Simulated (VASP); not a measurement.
# Al in VASP: work function with PBE

Aim: the work function of Al with PBE.

Everything below comes from runs of VASP 6.6.1. Logs are shortened: lines on timing, memory, paths and dates and some standing lists are left out, and cuts for length are marked.

### Step 1. The structure

The cell holds a slab with vacuum, 9 atoms: a = 2.857 Å, b = 2.857 Å, c = 33.660 Å, α = 90.00°, β = 90.00°, γ = 60.00°.

The cell was built by a generator and needn't be a form met in nature.

### Step 2. Work function, PBE

Contents of INCAR:

```
SYSTEM = Al
PREC     = Accurate       ! precision mode
ENCUT    = 520            ! plane-wave cutoff, eV
EDIFF    = 1E-6           ! SCF threshold, eV
ISMEAR   = 1              ! smearing method
SIGMA    = 0.2            ! smearing width, eV
LREAL    = .False.        ! projectors in reciprocal space
LASPH    = .True.         ! aspherical terms in the spheres
NELM     = 80             ! most SCF steps
ALGO     = Normal         ! electronic algorithm
ISIF     = 2              ! what is computed and relaxed
LWAVE    = .False.        ! write WAVECAR
LCHARG   = .True.         ! write CHGCAR
GGA      = PE             ! functional
LVHAR    = .True.       
LVACPOTAV= .True.       
KPAR     = 8
```

Contents of KPOINTS:

```
Automatic mesh
0
Gamma
  18 18 1
  0 0 0
```

Contents of POSCAR:

```
Al                                      
1.0
    2.8567113960      0.0000000000      0.0000000000
    1.4283556980      2.4739846402      0.0000000000
    0.0000000000      0.0000000000     33.6599607002
  Al            
     9
Direct
     0.3333333332999970    0.3333333332999970    0.2225461329281143
     0.6666666667000030    0.6666666667000030    0.2924457532909387
     0.0000000000000000    0.0000000000000000    0.3613416814447578
     0.3333333332999970    0.3333333332999970    0.4307206316663466
     0.6666666667000030    0.6666666667000030    0.5000000000000000
     0.0000000000000000    0.0000000000000000    0.5692793683336534
     0.3333333332999970    0.3333333332999970    0.6386583185552424
     0.6666666667000030    0.6666666667000030    0.7075542467090612
     0.0000000000000000    1.0000000000000000    0.7774538670718857
```

Potentials or basis: VASP PAW PBE potentials, release 64 (Al).

On the command line:

```console
$ cat potpaw_PBE.64/Al/POTCAR > POTCAR
$ mpirun -np 8 vasp_std > vasp.out
```

OUTCAR:

```text
SYSTEM = Al
   PREC = Accurate
   ENCUT = 520
   EDIFF = 1E-6
   ISMEAR = 1
   LREAL = .False.
   LASPH = .True.
   NELM = 80
   ISIF = 2
   GGA = PE

 ion  position               nearest neighbor table
   1  0.333  0.333  0.223-   2 2.87   2 2.87   2 2.87
   2  0.667  0.667  0.292-   3 2.85   3 2.85   3 2.85   1 2.87   1 2.87   1 2.87
   3  0.000  0.000  0.361-   2 2.85   2 2.85   2 2.85   4 2.86   4 2.86   4 2.86
   4  0.333  0.333  0.431-   5 2.86   5 2.86   5 2.86   3 2.86   3 2.86   3 2.86
   5  0.667  0.667  0.500-   4 2.86   4 2.86   6 2.86   6 2.86   6 2.86   4 2.86
   6  0.000  0.000  0.569-   5 2.86   5 2.86   5 2.86   7 2.86   7 2.86   7 2.86
   7  0.333  0.333  0.639-   8 2.85   8 2.85   8 2.85   6 2.86   6 2.86   6 2.86
   8  0.667  0.667  0.708-   7 2.85   7 2.85   7 2.85   9 2.87   9 2.87   9 2.87
   9  0.000  0.000  0.777-   8 2.87   8 2.87   8 2.87

  LATTYP: Found a hexagonal cell.
 ALAT       =     2.8567113960
 C/A-ratio  =    11.7827655771

  Lattice vectors:

 A1 = (  -1.4283556980,  -2.4739846402,   0.0000000000)
 A2 = (   2.8567113960,   0.0000000000,   0.0000000000)
 A3 = (   0.0000000000,   0.0000000000,  33.6599607002)

Analysis of symmetry for initial positions (statically):
=====================================================================
 Subroutine PRICEL returns:
 Original cell was already a primitive cell.

 Routine SETGRP: Setting up the symmetry group for a
 hexagonal supercell.

 Subroutine GETGRP returns: Found 12 space group operations
 (whereof  6 operations were pure point group operations)
 out of a pool of 24 trial point group operations.

The static configuration has the point symmetry C_3v.
 The point group associated with its full space group is D_3d.

Analysis of symmetry for dynamics (positions and initial velocities):
=====================================================================
 Subroutine PRICEL returns:
 Original cell was already a primitive cell.

 Routine SETGRP: Setting up the symmetry group for a
 hexagonal supercell.

 Subroutine GETGRP returns: Found 12 space group operations
 (whereof  6 operations were pure point group operations)
 out of a pool of 24 trial point group operations.

The dynamic configuration has the point symmetry C_3v.
 The point group associated with its full space group is D_3d.

 Subroutine INISYM returns: Found 12 space group operations
 (whereof  6 operations are pure point group operations),
 and found     1 'primitive' translations

----------------------------------------------------------------------------------------

                                     Primitive cell

  volume of cell :     237.8904

  direct lattice vectors                    reciprocal lattice vectors
     2.856711396  0.000000000  0.000000000     0.350052862 -0.202103114  0.000000000
     1.428355698  2.473984640  0.000000000     0.000000000  0.404206228  0.000000000
     0.000000000  0.000000000 33.659960700     0.000000000  0.000000000  0.029708888

  length of vectors
     2.856711396  2.856711396 33.659960700     0.404206228  0.404206228  0.029708888

  position of ions in fractional coordinates (direct lattice)
     0.333333333  0.333333333  0.222546133
     0.666666667  0.666666667  0.292445753
     0.000000000  0.000000000  0.361341681
     0.333333333  0.333333333  0.430720632
     0.666666667  0.666666667  0.500000000
     0.000000000  0.000000000  0.569279368
     0.333333333  0.333333333  0.638658319
     0.666666667  0.666666667  0.707554247
     0.000000000  0.000000000  0.777453867

  ion indices of the primitive-cell ions
   primitive index   ion index
                 1           1
                 2           2
                 3           3
                 4           4
                 5           5
                 6           6
                 7           7
                 8           8
                 9           9

----------------------------------------------------------------------------------------

 KPOINTS: Automatic mesh

Automatic generation of k-mesh.
 Grid dimensions read from file:
 generate k-points for:   18   18    1

 Generating k-lattice:

  Cartesian coordinates                     Fractional coordinates (reciprocal lattice)
     0.019447381 -0.011227951  0.000000000     0.055555556 -0.000000000  0.000000000
     0.000000000  0.022455902  0.000000000     0.000000000  0.055555556  0.000000000
     0.000000000  0.000000000  0.029708888     0.000000000  0.000000000  1.000000000

  Length of vectors
     0.022455902  0.022455902  0.029708888

  Shift w.r.t. Gamma in fractional coordinates (k-lattice)
     0.000000000  0.000000000  0.000000000

 Subroutine IBZKPT returns following result:
 ===========================================

 Found     37 irreducible k-points:

 Following reciprocal coordinates:
            Coordinates               Weight
  0.000000  0.000000  0.000000      1.000000
  0.055556  0.000000  0.000000      6.000000
  0.111111  0.000000  0.000000      6.000000
  0.166667  0.000000  0.000000      6.000000
  0.222222 -0.000000  0.000000      6.000000
  0.277778  0.000000  0.000000      6.000000
[... 16 lines left out ...]
  0.444444  0.111111  0.000000     12.000000
  0.500000  0.111111  0.000000     12.000000
 [... further k-points ...]
   k-points           NKPTS =     37   k-points in BZ     NKDIM =     37   number of bands    NBANDS=     18
   number of dos      NEDOS =    301   number of ions     NIONS =      9
   total plane-waves  NPLWV = 144000
   dimension x,y,z NGX =    24 NGY =   24 NGZ =  250
   dimension x,y,z NGXF=    48 NGYF=   48 NGZF=  500
   ions per type =               9
   NGX,Y,Z   is equivalent  to a cutoff of  13.97, 13.97, 12.35 a.u.
   NGXF,Y,Z  is equivalent  to a cutoff of  27.93, 27.93, 24.69 a.u.
 SYSTEM =  Al
   PREC   = accura    normal or accurate (medium, high low for compatibility)
   ISTART =      0    job   : 0-new  1-cont  2-samecut
   ICHARG =      2    charge: 1-file 2-atom 10-const
   ISPIN  =      1    spin polarized calculation?
   LNONCOLLINEAR =      F non collinear calculations
   LSORBIT =      F    spin-orbit coupling
   LASPH  =      T    aspherical Exc in radial PAW
   ENCUT  =  520.0 eV  38.22 Ry    6.18 a.u.   5.31  5.31 62.59*2*pi/ulx,y,z
   NELM   =     80;   NELMIN=  2; NELMDL= -5     # of ELM steps
   EDIFF  = 0.1E-05   stopping-criterion for ELM
   LREAL  =      F    real-space projection
   EDIFFG = 0.1E-04   stopping-criterion for IOM
   NSW    =      0    number of steps for IOM
   IBRION =     -1    ionic relax: 0-MD 1-quasi-New 2-CG
   NFREE  =      0    steps in history (QN), initial steepest desc. (CG)
   ISIF   =      2    stress and relaxation
   ISYM   =      2    0-nonsym 1-usesym 2-fastsym
   POTIM  = 0.5000    time-step for ionic-motion
   TEBEG  =    0.0;   TEEND  =   0.0 temperature during run
   PSTRESS=    0.0 pullay stress
   NELECT =      27.0000    total number of electrons
   NUPDOWN=      -1.0000    fix difference up-down
   EMIN   =  10.00;   EMAX   =-10.00  energy-range for DOS
   EFERMI =   0.00;   METHOD = LEGACY
   ISMEAR =     1;   SIGMA  =   0.20  broadening in eV -4-tet -1-fermi 0-gaus
   EFERMI_NEDOS =   21; number of points for ismear=-14 and -15
   IALGO  =     38    algorithm
   IMIX   =      4    mixing-type and parameters
     AMIX     =   0.40;   BMIX     =  1.00
     AMIX_MAG =   1.60;   BMIX_MAG =  1.00
  volume/ion in A,a.u.               =      26.43       178.37
  Fermi-wavevector in a.u.,A,eV,Ry     =   0.792630  1.497853  8.548025  0.628262
  Thomas-Fermi vector in A             =   1.898406
   LORBIT       =      0    0 simple, 1 ext, 2 COOP (PROOUT), +10 PAW based schemes
   GGA     = PE    functional components
   LHFCALC =     F    Hartree Fock is set to
   AEXX    =    0.0000 exact exchange contribution
   IVDW    =     0    specifies the selected vdW correction
   LEPSILON=     F    determine dielectric tensor
   LRPA    =     F    only Hartree local field effects (RPA)
 non-spin polarized calculation
 Methfessel and Paxton  Order N= 1 SIGMA  =   0.20
  energy-cutoff  :      520.00
  volume of cell :      237.89
 maximum number of plane-waves:      6454
 NGX is ok and might be reduce to    24
   NGX = 11   NGY = 11   NGZ =125

 number of electron      27.0000000 magnetization

 Free energy of the ion-electron system (eV)
  ---------------------------------------------------
  entropy T*S    EENTRO =         0.00267202
  ext. energy  EPLUGINS =         0.00000000
  ---------------------------------------------------
  free energy    TOTEN  =       -33.00364597 eV

  energy without entropy =      -33.00631799  energy(sigma->0) =      -33.00453664

 E-fermi :   3.4865     XC(G=0):  -6.9134

 val. band max:        3.4749408844   @ k =  -0.4444   0.2222   0.0000
 cond. band min:       3.5007521898   @ k =   0.5000   0.2222   0.0000
 fundamental gap:      0.0258113053
 Fermi energy:         3.4864590137

 k-point     1 :       0.0000    0.0000    0.0000
  band No.  band energies     occupation
      1      -7.5491      2.00000
      2      -7.3184      2.00000
      3      -6.9252      2.00000
      4      -6.3818      2.00000
      5      -5.7151      2.00000
      6      -4.9215      2.00000
[... 10 lines left out ...]
     17       7.6663      0.00000
     18       9.0134      0.00000

 k-point     2 :       0.0556    0.0000    0.0000
  band No.  band energies     occupation
      1      -7.4745      2.00000
      2      -7.2439      2.00000
      3      -6.8509      2.00000
      4      -6.3077      2.00000
      5      -5.6413      2.00000
      6      -4.8480      2.00000
[... 10 lines left out ...]
     17       7.7374      0.00000
     18       9.0808      0.00000

 k-point     3 :       0.1111    0.0000    0.0000
  band No.  band energies     occupation
      1      -7.2509      2.00000
      2      -7.0207      2.00000
      3      -6.6282      2.00000
      4      -6.0857      2.00000
      5      -5.4202      2.00000
      6      -4.6280      2.00000
[... 10 lines left out ...]
     17       7.9471      0.00000
     18       9.2659      0.00000

 k-point     4 :       0.1667    0.0000    0.0000
  band No.  band energies     occupation
      1      -6.8791      2.00000
      2      -6.6494      2.00000
      3      -6.2578      2.00000
      4      -5.7165      2.00000
      5      -5.0525      2.00000
      6      -4.2621      2.00000
[... 375 lines left out ...]
      4      -3.5224      2.00000
      5      -2.8683      2.00000
      6      -2.0907      2.00000
[... 10 lines left out ...]
     17       5.2610     -0.00000
     18       5.5536     -0.00000

 k-point    23 :       0.4444    0.1111    0.0000
  band No.  band energies     occupation
      1      -3.7213      2.00000
      2      -3.4966      2.00000
      3      -3.1132      2.00000
      4      -2.5834      2.00000
      5      -1.9350      2.00000
      6      -1.1661      2.00000
[... 10 lines left out ...]
     17       4.6563     -0.00000
     18       4.8675     -0.00000

 k-point    24 :       0.5000    0.1111    0.0000
  band No.  band energies     occupation
      1      -2.6367      2.00000
      2      -2.4142      2.00000
      3      -2.0346      2.00000
      4      -1.5112      2.00000
      5      -0.8747      2.00000
      6      -0.1678      2.00000
[... 10 lines left out ...]
     17       4.2182     -0.00000
     18       4.4531     -0.00000

 [... further k-points ...]

------------------------ aborting loop because EDIFF is reached ----------------------------------------

  FORCE on cell =-STRESS in cart. coord.  units (eV):
  Direction    XX          YY          ZZ          XY          YZ          ZX
  --------------------------------------------------------------------------------------
  -------------------------------------------------------------------------------------
  Total       -1.2269598     -1.2269598      0.0194866      0.0000000     -0.0000000      0.0000000
  in kB       -8.2634985     -8.2634985      0.1312409      0.0000000     -0.0000000      0.0000000
  external PRESSURE =      -5.4652520 kB  Pullay stress =       0.0000000 kB

 VOLUME and BASIS-vectors are now :
 -----------------------------------------------------------------------------
  energy-cutoff  :      520.00
  volume of cell :      237.89
      direct lattice vectors                 reciprocal lattice vectors
     2.856711396  0.000000000  0.000000000     0.350052862 -0.202103114  0.000000000
     1.428355698  2.473984640  0.000000000     0.000000000  0.404206228  0.000000000
     0.000000000  0.000000000 33.659960700     0.000000000  0.000000000  0.029708888

 POSITION                                       TOTAL-FORCE (eV/Angst)
 -----------------------------------------------------------------------------------
      1.42836      0.82466      7.49089         0.000000     -0.000000     -0.003373
      2.85671      1.64932      9.84371        -0.000000     -0.000000     -0.000155
      0.00000      0.00000     12.16275        -0.000000     -0.000000      0.000472
      1.42836      0.82466     14.49804        -0.000000      0.000000      0.005985
      2.85671      1.64932     16.82998         0.000000     -0.000000     -0.000000
      0.00000      0.00000     19.16192         0.000000      0.000000     -0.005985
      1.42836      0.82466     21.49721         0.000000      0.000000     -0.000472
      2.85671      1.64932     23.81625         0.000000      0.000000      0.000155
      0.00000      0.00000     26.16907        -0.000000      0.000000      0.003373
 -----------------------------------------------------------------------------------
    total drift:                               -0.000000     -0.000000      0.000000

  FREE ENERGIE OF THE ION-ELECTRON SYSTEM (eV)
  ---------------------------------------------------
  free  energy   TOTEN  =       -33.0036459669 eV

  energy  without entropy=      -33.0063179902  energy(sigma->0) =      -33.00453664
```

Wall time 37 s (8 MPI ranks of AMD EPYC 9R45 (Zen 5), shared host); peak memory 0.43 GiB.

Results:

```yaml
Free_energy: -33.0036 eV
Largest_force: 0.006 eV/Å
```

Forces in eV/Å, atoms in the order of the input:
```
Al   0.000  0.000 -0.003
Al   0.000  0.000  0.000
Al   0.000  0.000  0.000
Al   0.000  0.000  0.006
Al   0.000  0.000  0.000
Al   0.000  0.000 -0.006
Al   0.000  0.000  0.000
Al   0.000  0.000  0.000
Al   0.000  0.000  0.003
```

Levels at points of the mesh, in eV from the Fermi level:
| k point | band 9 | band 10 | band 11 | band 12 | band 13 | band 14 | band 15 | band 16 | band 17 | band 18 |
| --- | --- | --- | --- | --- | --- | --- | --- | --- | --- | --- |
| (0.00, 0.00, 0.00) | -5.14 | -3.97 | -2.51 | -1.03 | 0.47 | 1.93 | 3.11 | 3.95 | 4.18 | 5.53 |
| (0.50, 0.00, 0.00) | -3.45 | -3.36 | -2.86 | -2.38 | -1.65 | -1.35 | -0.54 | -0.46 | 0.70 | 0.72 |

Caveat: the bands computed are all filled at some k points, so no gap is given.

Refining the calculation:

There is a warning in the output of the VASP run above:

```
Your highest band is occupied at some k-points! Unless you are
performing a calculation for an insulator or semiconductor, without
unoccupied bands, you have included TOO FEW BANDS!! Please increase
the parameter NBANDS in file INCAR to ensure that the highest band
is unoccupied at all k-points. It is always recommended to include
a few unoccupied bands to accelerate the convergence of
molecular-dynamics runs (even for insulators or semiconductors),
since the presence of unoccupied bands improves wavefunction
prediction and helps to suppress 'band-crossings'.
```

With 18 bands the highest one wasn't always empty. A run without an empty band can't tell whether further states should be occupied, and if they should, its results are off.

So the calculation was run again with this line in the INCAR, all else as before:

```
NBANDS = 26
```

The warning no longer appears.

|  | first run | second run |
| --- | --- | --- |
| energy per atom, σ → 0 (eV) | -3.6672 | -3.6672 |
| pressure (GPa) | -0.55 | -0.55 |
| largest force on an atom (eV/Å) | 0.006 | 0.006 |

Here the values hardly move, which could only be known by checking.

Both runs used VASP 6.6.1, the later one in a build with local bug fixes. The second took 5.7 min on one core of an Intel Xeon 6975P-C, on a shared host.
